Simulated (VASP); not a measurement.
# Ba3Mg (Pm-3m) in VASP: further runs

Ba3Mg is run at these levels: PBE; tasks: relaxation of cell and atoms.

Program: VASP 6.6.1. These are calculated values, not measurements. Logs are shortened: lines on timing, memory, paths and dates and some standing lists are left out, and cuts for length are marked.

**1. The cell of the first run**

The structure is cubic, space group Pm-3m (No. 221). Conventional cell: a = 5.048 Å, b = 5.048 Å, c = 5.048 Å, α = 90.00°, β = 90.00°, γ = 90.00°. Ba (site symmetry 4/mmm) has 8 Ba at 3.57 Å and 4 Mg at 3.57 Å within 4.7 Å. Mg (site symmetry m-3m) has 12 Ba at 3.57 Å within 4.7 Å.

**2. Relaxation of cell and atoms, PBE**

Input file INCAR:

```
SYSTEM = Ba3Mg
ALGO = Normal
EDIFF = 1E-7
EDIFFG = -0.04
ENCUT = 600
GGA = PE
GGA_COMPAT = .FALSE.
IBRION = 2
ISIF = 3
ISMEAR = 0
LASPH = .TRUE.
LCHARG = .FALSE.
LREAL = .FALSE.
LWAVE = .FALSE.
NELM = 120
NELMIN = 4
NSW = 90
PREC = Accurate
SIGMA = 0.1
```

Input file KPOINTS:

```
k-points
0
G
  4 4 4
  0 0 0
```

Input file POSCAR:

```
Ba3Mg
1.0
    5.0482180696      0.0000000000      0.0000000000
    0.0000000000      5.0482180696      0.0000000000
    0.0000000000      0.0000000000      5.0482180696
Ba Mg
3 1
Direct
    0.0000000000      0.5000000000      0.5000000000
    0.5000000000      0.0000000000      0.5000000000
    0.5000000000      0.5000000000      0.0000000000
    0.0000000000      0.0000000000      0.0000000000
```

Potentials or basis: VASP PAW PBE potentials, release 64 (Ba_sv, Mg_sv).

The run is started by

```bash
$ cat potpaw_PBE.64/Ba_sv/POTCAR potpaw_PBE.64/Mg_sv/POTCAR > POTCAR
$ mpirun -np 1 vasp_std > vasp.out
```

OUTCAR:

```text
SYSTEM = Ba3Mg
   EDIFF = 1E-7
   EDIFFG = -0.04
   ENCUT = 600
   GGA = PE
   IBRION = 2
   ISIF = 3
   ISMEAR = 0
   LASPH = .TRUE.
   LREAL = .FALSE.
   NELM = 120
   NELMIN = 4
   NSW = 90
   PREC = Accurate

 ion  position               nearest neighbor table
   1  0.000  0.500  0.500-   2 3.57   3 3.57   3 3.57   2 3.57   2 3.57   3 3.57   3 3.57   2 3.57

   2  0.500  0.000  0.500-   1 3.57   3 3.57   3 3.57   1 3.57   3 3.57   3 3.57   1 3.57   1 3.57

   3  0.500  0.500  0.000-   1 3.57   2 3.57   1 3.57   2 3.57   2 3.57   2 3.57   1 3.57   1 3.57

   4  0.000  0.000  0.000-

  LATTYP: Found a simple cubic cell.
 ALAT       =     5.0482180696

  Lattice vectors:

 A1 = (   5.0482180696,   0.0000000000,   0.0000000000)
 A2 = (   0.0000000000,   5.0482180696,   0.0000000000)
 A3 = (   0.0000000000,   0.0000000000,   5.0482180696)

Analysis of symmetry for initial positions (statically):
=====================================================================
 Subroutine PRICEL returns:
 Original cell was already a primitive cell.

 Routine SETGRP: Setting up the symmetry group for a
 simple cubic supercell.

 Subroutine GETGRP returns: Found 48 space group operations
 (whereof 48 operations were pure point group operations)
 out of a pool of 48 trial point group operations.

The static configuration has the point symmetry O_h .

Analysis of symmetry for dynamics (positions and initial velocities):
=====================================================================
 Subroutine PRICEL returns:
 Original cell was already a primitive cell.

 Routine SETGRP: Setting up the symmetry group for a
 simple cubic supercell.

 Subroutine GETGRP returns: Found 48 space group operations
 (whereof 48 operations were pure point group operations)
 out of a pool of 48 trial point group operations.

The dynamic configuration has the point symmetry O_h .

 Subroutine INISYM returns: Found 48 space group operations
 (whereof 48 operations are pure point group operations),
 and found     1 'primitive' translations

----------------------------------------------------------------------------------------

                                     Primitive cell

  volume of cell :     128.6513

  direct lattice vectors                    reciprocal lattice vectors
     5.048218070  0.000000000  0.000000000     0.198089699  0.000000000  0.000000000
     0.000000000  5.048218070  0.000000000     0.000000000  0.198089699  0.000000000
     0.000000000  0.000000000  5.048218070     0.000000000  0.000000000  0.198089699

  length of vectors
[... 55 lines left out ...]
   total plane-waves  NPLWV =  64000
   dimension x,y,z NGX =    40 NGY =   40 NGZ =   40
   dimension x,y,z NGXF=    80 NGYF=   80 NGZF=   80
   ions per type =               3   1
   NGX,Y,Z   is equivalent  to a cutoff of  13.17, 13.17, 13.17 a.u.
   NGXF,Y,Z  is equivalent  to a cutoff of  26.35, 26.35, 26.35 a.u.
 SYSTEM =  Ba3Mg
   PREC   = accura    normal or accurate (medium, high low for compatibility)
   ISTART =      0    job   : 0-new  1-cont  2-samecut
   ICHARG =      2    charge: 1-file 2-atom 10-const
   ISPIN  =      1    spin polarized calculation?
   LNONCOLLINEAR =      F non collinear calculations
   LSORBIT =      F    spin-orbit coupling
   LASPH  =      T    aspherical Exc in radial PAW
   ENCUT  =  600.0 eV  44.10 Ry    6.64 a.u.  10.08 10.08 10.08*2*pi/ulx,y,z
   NELM   =    120;   NELMIN=  4; NELMDL= -5     # of ELM steps
   EDIFF  = 0.1E-06   stopping-criterion for ELM
   LREAL  =      F    real-space projection
   EDIFFG = -.4E-01   stopping-criterion for IOM
   NSW    =     90    number of steps for IOM
   IBRION =      2    ionic relax: 0-MD 1-quasi-New 2-CG
   NFREE  =      1    steps in history (QN), initial steepest desc. (CG)
   ISIF   =      3    stress and relaxation
   ISYM   =      2    0-nonsym 1-usesym 2-fastsym
   POTIM  = 0.5000    time-step for ionic-motion
   TEBEG  =    0.0;   TEEND  =   0.0 temperature during run
   PSTRESS=    0.0 pullay stress
   NELECT =      40.0000    total number of electrons
   NUPDOWN=      -1.0000    fix difference up-down
   EMIN   =  10.00;   EMAX   =-10.00  energy-range for DOS
   EFERMI =   0.00;   METHOD = LEGACY
   ISMEAR =     0;   SIGMA  =   0.10  broadening in eV -4-tet -1-fermi 0-gaus
   EFERMI_NEDOS =   21; number of points for ismear=-14 and -15
   IALGO  =     38    algorithm
   IMIX   =      4    mixing-type and parameters
     AMIX     =   0.40;   BMIX     =  1.00
     AMIX_MAG =   1.60;   BMIX_MAG =  1.00
  volume/ion in A,a.u.               =      32.16       217.05
  Fermi-wavevector in a.u.,A,eV,Ry     =   1.109064  2.095828 16.735487  1.230024
  Thomas-Fermi vector in A             =   2.245599
   LORBIT       =      0    0 simple, 1 ext, 2 COOP (PROOUT), +10 PAW based schemes
   GGA     = PE    functional components
   LHFCALC =     F    Hartree Fock is set to
   AEXX    =    0.0000 exact exchange contribution
   IVDW    =     0    specifies the selected vdW correction
   LEPSILON=     F    determine dielectric tensor
   LRPA    =     F    only Hartree local field effects (RPA)
 conjugate gradient relaxation of ions
 non-spin polarized calculation
 Gauss-broadening in eV      SIGMA  =   0.10
  energy-cutoff  :      600.00
  volume of cell :      128.65
 maximum number of plane-waves:      4337
   NGX = 21   NGY = 21   NGZ = 21

--------------------------------------- Ionic step        1  -------------------------------------------

 number of electron      39.9999989 magnetization

 Free energy of the ion-electron system (eV)
  ---------------------------------------------------
  ext. energy  EPLUGINS =         0.00000000
  ---------------------------------------------------
  free energy    TOTEN  =        -5.10828689 eV

  energy without entropy =       -5.05796134  energy(sigma->0) =       -5.08312412

 E-fermi :   3.7544     XC(G=0):  -9.3880

 val. band max:        3.7498552863   @ k =   0.2500   0.0000   0.0000
 cond. band min:       3.7891959249   @ k =   0.5000   0.2500   0.2500
 fundamental gap:      0.0393406386
 Fermi energy:         3.7544393718

 k-point     1 :       0.0000    0.0000    0.0000
  band No.  band energies     occupation
      1     -71.5167      2.00000
      2     -38.2857      2.00000
      3     -38.2857      2.00000
      4     -38.2857      2.00000
      5     -24.6610      2.00000
      6     -24.1082      2.00000
[... 372 lines left out ...]
--------------------------------------- Ionic step        4  -------------------------------------------

 number of electron      40.0000068 magnetization

 Free energy of the ion-electron system (eV)
  ---------------------------------------------------
  ext. energy  EPLUGINS =         0.00000000
  ---------------------------------------------------
  free energy    TOTEN  =        -6.82228236 eV

  energy without entropy =       -6.79192550  energy(sigma->0) =       -6.80710393

 E-fermi :   2.1247     XC(G=0):  -8.0037

 val. band max:        2.1223586406   @ k =   0.5000   0.2500   0.0000
 cond. band min:       2.1379332950   @ k =   0.2500   0.2500   0.0000
 fundamental gap:      0.0155746545
 Fermi energy:         2.1246616890

 k-point     1 :       0.0000    0.0000    0.0000
  band No.  band energies     occupation
      1     -73.8729      2.00000
      2     -40.6617      2.00000
      3     -40.6617      2.00000
      4     -40.6617      2.00000
      5     -26.5669      2.00000
      6     -26.4285      2.00000
[... 290 lines left out ...]
  FREE ENERGIE OF THE ION-ELECTRON SYSTEM (eV)
  ---------------------------------------------------
  free  energy   TOTEN  =        -6.8222823639 eV

  energy  without entropy=       -6.7919254963  energy(sigma->0) =       -6.80710393

 reached required accuracy - stopping structural energy minimisation
```

OSZICAR:

```text
N       E                     dE             d eps       ncg     rms          rms(c)
DAV:   1     0.365642959659E+03    0.36564E+03   -0.21283E+04   520   0.174E+03
DAV:   2     0.205308981950E+02   -0.34511E+03   -0.34164E+03   744   0.375E+02
DAV:   3    -0.461923014759E+01   -0.25150E+02   -0.24958E+02   752   0.924E+01
[... 50 lines left out ...]
DAV:   7    -0.682227667357E+01   -0.88555E-04   -0.11842E-04   584   0.744E-02    0.104E-02
DAV:   8    -0.682228210322E+01   -0.54296E-05   -0.69589E-06   672   0.221E-02    0.258E-03
DAV:   9    -0.682228287250E+01   -0.76929E-06   -0.13168E-06   488   0.732E-03    0.123E-03
DAV:  10    -0.682228243673E+01    0.43577E-06   -0.12697E-07   376   0.168E-03    0.294E-04
DAV:  11    -0.682228236391E+01    0.72821E-07   -0.25347E-08   272   0.101E-03
   4 F= -.68222824E+01 E0= -.68071039E+01  d E =-.171400E+01
```

Run time: 78 s. Hardware: 1 thread of Intel Xeon 6975P-C (Granite Rapids), shared host; peak memory 0.26 GiB.

Results:

```yaml
Free_energy: -6.8223 eV
Relaxed_volume: 46.68 Å³/atom
Relaxed_cell: a = 5.716 Å, b = 5.716 Å, c = 5.716 Å, α = 90.00°, β = 90.00°, γ = 90.00°
Space_group_after_relaxing_to_0.1_Å: Pm-3m (No. 221)
Energy_gained_by_relaxing: 428.5 meV/atom
Ionic_steps: 4
Pressure_after_relaxing: 0.0 GPa
Band_gap_on_the_k_mesh: zero (bands 20 and 21 overlap by 0.35 eV)
```

Step by step:
```csv
step,energy change (eV),largest force (eV/Å),pressure (GPa),volume (Å³)
1,0.0000,0.0000,11.09,128.65
2,-1.6491,0.0000,1.71,174.73
3,-1.6863,0.0000,-1.06,195.32
4,-1.7140,0.0000,0.05,186.71
```

Final structure:
```yaml
crystal:
  lattice:
    - [5.71552, 0.00000, 0.00000]
    - [0.00000, 5.71552, 0.00000]
    - [0.00000, 0.00000, 5.71552]
  atoms:
    - { symbol: Ba, position: [0.00000, 0.50000, 0.50000] }
    - { symbol: Ba, position: [0.50000, 0.00000, 0.50000] }
    - { symbol: Ba, position: [0.50000, 0.50000, 0.00000] }
    - { symbol: Mg, position: [0.00000, 0.00000, 0.00000] }
```

Levels at points of the mesh, in eV from the Fermi level:
```
           k point  band 17  band 18  band 19  band 20  band 21  band 22  band 23  band 24
(0.00, 0.00, 0.00)    -3.61    -1.66    -0.28    -0.28     0.04     0.04     0.04     1.69
(0.50, 0.00, 0.00)    -2.51    -1.73    -0.55     0.19     0.19     0.45     0.94     1.74
(0.50, 0.50, 0.00)    -2.13    -0.81    -0.81    -0.17     0.26     0.83     0.83     1.04
(0.50, 0.50, 0.50)    -2.66    -0.57    -0.57    -0.57     0.70     0.70     0.70     1.90
```

Caveat: the cutoff is under 1.25 times the usual one of these potentials, so pressure, stress and relaxed cells hold a basis-set (Pulay) error; the volume moved by over 15 % at a fixed basis, so the end points are rough; spin-orbit coupling is left out, which moves the levels of the heavy elements.

**3. Relaxation of cell and atoms, PBE**

Edit INCAR of step 2 so:

```diff
@@ -4,3 +4,3 @@
 EDIFFG = -0.04
-ENCUT = 600
+ENCUT = 750
 GGA = PE
```

KPOINTS is that of step 2.

POSCAR is that of step 2.

Potentials or basis: VASP PAW PBE potentials, release 64 (Ba_sv, Mg_sv).

The run is started by

```bash
$ cat potpaw_PBE.64/Ba_sv/POTCAR potpaw_PBE.64/Mg_sv/POTCAR > POTCAR
$ mpirun -np 1 vasp_std > vasp.out
```

Run time: 3.1 min. Hardware: 1 thread of Intel Xeon Platinum 8375C at 2.90GHz (Ice Lake), shared host; peak memory 0.37 GiB.

Results (log left out):

| Quantity | Value |
| --- | --- |
| Free energy | -6.9706 eV |
| Relaxed volume | 50.49 Å³/atom |
| Relaxed cell | a = 5.867 Å, b = 5.867 Å, c = 5.867 Å, α = 90.00°, β = 90.00°, γ = 90.00° |
| Space group after relaxing (to 0.1 Å) | Pm-3m (No. 221) |
| Energy gained by relaxing | 467.7 meV/atom |
| Ionic steps | 4 |
| Pressure after relaxing | 0.1 GPa |
| Band gap on the k mesh | zero (bands 20 and 21 overlap by 0.36 eV) |

Step by step:
```tsv
step	energy change (eV)	largest force (eV/Å)	pressure (GPa)	volume (Å³)
1	0.0000	0.0000	11.01	128.65
2	-1.6785	0.0000	2.40	174.34
3	-1.8622	0.0000	0.42	196.30
4	-1.8707	0.0000	0.07	201.98
```

Final structure:
```
Ba Mg
1.0
     5.86725    0.00000    0.00000
     0.00000    5.86725    0.00000
     0.00000    0.00000    5.86725
Ba Mg
3 1
Cartesian
  0.0000 2.9336 2.9336
  2.9336 0.0000 2.9336
  2.9336 2.9336 0.0000
  0.0000 0.0000 0.0000
```

Levels at points of the mesh, in eV from the Fermi level:
```tsv
k point	band 16	band 17	band 18	band 19	band 20	band 21	band 22	band 23	band 24
(0.00, 0.00, 0.00)	-13.71	-3.56	-1.56	-0.25	-0.25	0.09	0.09	0.09	1.48
(0.50, 0.00, 0.00)	-13.77	-2.54	-1.77	-0.51	0.16	0.16	0.47	0.86	1.56
(0.50, 0.50, 0.00)	-13.71	-2.16	-0.90	-0.90	-0.14	0.04	0.80	0.80	0.92
(0.50, 0.50, 0.50)	-13.71	-2.58	-0.60	-0.60	-0.60	0.52	0.52	0.52	1.80
```

Caveat: the volume moved by over 15 % at a fixed basis, so the end points are rough; spin-orbit coupling is left out, which moves the levels of the heavy elements.

The «fundamental gap» in VASP's log is the distance between the sampled levels on either side of the Fermi energy, which even a metal has on a finite mesh.

Checking the settings:

There is a fault in the input of one of the VASP runs behind these results (Ba3Mg, PBE, 4×4×4 mesh, Ba_sv Mg_sv). ENCUT = 600 eV leaves little margin over the default cutoff (ENMAX) of the Mg_sv potential. An incomplete basis shows most in the stress, where it acts as a false pressure (Pulay stress), and so also in a relaxed cell. The usual choice for stresses is about 1.3 times the largest ENMAX.

The run was repeated with this line in the INCAR, all else as before:

```
ENCUT = 650
```

|  | first run | second run |
| --- | --- | --- |
| relaxed volume per atom (Å³) | 46.68 | 48.64 |
| relaxed length of the first cell vector (Å) | 5.716 | 5.795 |

With the change the relaxed volume per atom grows by 1.96 Å³ (4.2 %). As far as this setting goes, the second run's values are the better ones. But the second run ends far from its input cell, whose plane waves it kept, so it should be relaxed again from there. The other settings and the input cell are as before, and weren't tested.

Both runs used VASP 6.6.1, the later one in a build with local bug fixes that don't change this comparison. The second took 109 s on one core of an Intel Xeon Platinum 8375C, on a shared host.
